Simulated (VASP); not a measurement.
The system is MgO.

```xyz
2
Lattice="2.8499 0.0000 0.0000 -1.4249 2.4681 0.0000 0.0000 0.0000 2.5993" Properties=species:S:1:pos:R:3 pbc="T T T"
Mg    0.0000    0.0000    0.0000
O     0.0000    1.6454    1.2996
```

This cell differs from its parent crystal: strain -0.030 along x and y, -0.030 along z.

Base run:

* Program: VASP 6.6.1
* Functional: LDA
* Potentials or basis: VASP PAW LDA potentials, release 64 (Mg_sv, O)
* Cutoff: 600 eV
* k mesh: 9 × 9 × 8
* Occupations: gaussian, width 0.05 eV
* Spin: no spin polarisation

Its results: band gap on the k mesh 3.69 eV, indirect (least direct gap 4.11 eV); pressure 4.4 GPa.

Task: The run is repeated on the same cell with these changes: potentials or basis from VASP PAW LDA potentials, release 64 (Mg_sv, O) to VASP PAW LDA potentials, release 64 (Mg, O); cutoff from 600 eV to 520 eV; further incar settings from ALGO = Normal; EDIFF = 1e-06; NBANDS = 15 to ALGO = Normal; EDIFF = 1e-07; NBANDS = 11; valence electrons from 16 to 8. What comes out?

Result: Band gap on the k mesh 3.66 eV, indirect (least direct gap 4.09 eV); pressure 2.3 GPa.

Caveats: the cutoff is under 1.25 times the usual one of these potentials, so pressure, stress and relaxed cells hold a basis-set (Pulay) error (some runs).

A k mesh can miss the band edges.

Checking the settings:

A setting needs another look in one of the VASP runs behind these results (MgO, LDA, 9×9×8 mesh, Mg_sv). ENCUT = 600 eV leaves little margin over the default cutoff (ENMAX) of the Mg_sv potential. An incomplete basis shows most in the stress, where it acts as a false pressure (Pulay stress), and so also in a relaxed cell. The usual choice for stresses is about 1.3 times the largest ENMAX.

So the calculation was run again with this line in the INCAR, and nothing else changed:

```
ENCUT = 650
```

|  | first run | second run |
| --- | --- | --- |
| pressure (GPa) | 4.37 | 3.99 |
| gap on the k mesh (eV) | 3.69 | 3.68 |

With the change the pressure falls by 0.38 GPa. As far as this setting goes, the second run's values are the better ones. The other settings and the input cell are as before, and weren't tested.

Both runs used VASP 6.6.1, the later one in a build with local bug fixes that don't change this comparison. The second took 5 s on one core of an Intel Xeon 6975P-C, on a shared host.

The runs were started with `mpirun -np 1 vasp_std > vasp.out`.
